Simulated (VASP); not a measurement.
Write the native input for VASP 6.6.1 that does the following.

```
Task                   : single point
Functional             : PBE
Potentials or basis    : VASP PAW PBE potentials, release 64 (Fe, Pt)
Cutoff                 : 520 eV
k mesh                 : 6 × 6 × 1
Occupations            : gaussian, width 0.1 eV
Spin                   : collinear spin, ferromagnetic start
Starting moments       : [4.0, 4.0, 4.0, 4.0, 4.0, 4.0, 4.0, 4.0, 0.0, 0.0] μB
Dipole correction      : no
Further INCAR settings : ALGO = Normal; EDIFF = 1e-07; NBANDS = 57
```

The structure of Fe4Pt lies in POSCAR:

```
Fe4Pt
1.0
    2.5403695400      0.0000000000      0.0000000000
   -1.2701847700      2.2000245600      0.0000000000
    0.0000000000      0.0000000000     21.9800772300
Fe Pt
8 2
Direct
    0.6666666700      0.3333333300      0.1500000000
    0.6666666700      0.3333333300      0.3500000000
    0.6666666700      0.3333333300      0.5500000000
    0.6666666700      0.3333333300      0.9500000000
    0.3333333300      0.6666666700      0.0500000000
    0.3333333300      0.6666666700      0.4500000000
    0.3333333300      0.6666666700      0.6500000000
    0.3333333300      0.6666666700      0.8500000000
    0.6666666700      0.3333333300      0.7500000000
    0.3333333300      0.6666666700      0.2500000000
```

One way to write it, as run:

INCAR

```
SYSTEM = Fe4Pt
  PREC = Accurate
  ENCUT = 520
  EDIFF = 1E-7
  ISMEAR = 0
  SIGMA = 0.1
  LREAL = .False.
  LASPH = .True.
  NELM = 150
  ALGO = Normal
  ISIF = 2
  LWAVE = .False.
  LCHARG = .True.
  ISPIN = 2
  MAGMOM = 4 4 4 4 4 4 4 4 0 0
  LORBIT = 11
  LMAXMIX = 4
  GGA = PE
  LELF = .True.
  LVHAR = .True.
  NBANDS = 57
```

KPOINTS

```
regular mesh
0
Gamma
  6 6 1
  0 0 0
```

Potentials or basis: VASP PAW PBE potentials, release 64 (Fe, Pt).

Run with:

```console
$ cat potpaw_PBE.64/Fe/POTCAR potpaw_PBE.64/Pt/POTCAR > POTCAR
$ mpirun -np 1 vasp_std > vasp.out
```

Results of the run:

The pressure is 15.8 GPa. The largest force is 0.776 eV/Å. The net moment is 21.71 μB per cell, the site moments are Fe +2.66, +2.63; Pt +0.21 μB and the valence electrons inside the program's atomic spheres are Fe 7.17, 7.12; Pt 9.86.

Caveat: the k points lie up to 0.48 Å⁻¹ apart.

Run time: 4.3 min on 1 thread of Intel(R) Xeon(R) Platinum 8488C (Sapphire Rapids), on a shared host, peak memory 0.33 GiB.

Refining the calculation:

The output of the VASP run above holds a warning:

```
Your highest band is occupied at some k-points! Unless you are
performing a calculation for an insulator or semiconductor, without
unoccupied bands, you have included TOO FEW BANDS!! Please increase
the parameter NBANDS in file INCAR to ensure that the highest band
is unoccupied at all k-points. It is always recommended to include
a few unoccupied bands to accelerate the convergence of
molecular-dynamics runs (even for insulators or semiconductors),
since the presence of unoccupied bands improves wavefunction
prediction and helps to suppress 'band-crossings'.
```

With 57 bands the highest one wasn't always empty. A run without an empty band can't tell whether further states should be occupied, and if they should, its results are off.

So the calculation was run again with this line in the INCAR, and nothing else changed:

```
NBANDS = 80
```

The warning no longer appears.

|  | first run | second run |
| --- | --- | --- |
| energy per atom, σ → 0 (eV) | -7.6630 | -7.6669 |
| pressure (GPa) | 15.80 | 16.04 |
| size of the cell's net moment (μB) | 21.71 | 21.86 |
| largest force on an atom (eV/Å) | 0.776 | 0.764 |

With the change the net moment rises by 0.15 μB and the energy per atom falls by 0.0039 eV. As far as this setting goes, the second run's values are the better ones. The other settings and the input cell are as before, and weren't tested.

Both runs used VASP 6.6.1, the later one in a build with local bug fixes that don't change this comparison. The second took 230 s on one core of an Intel Xeon 6975P-C, on a shared host.
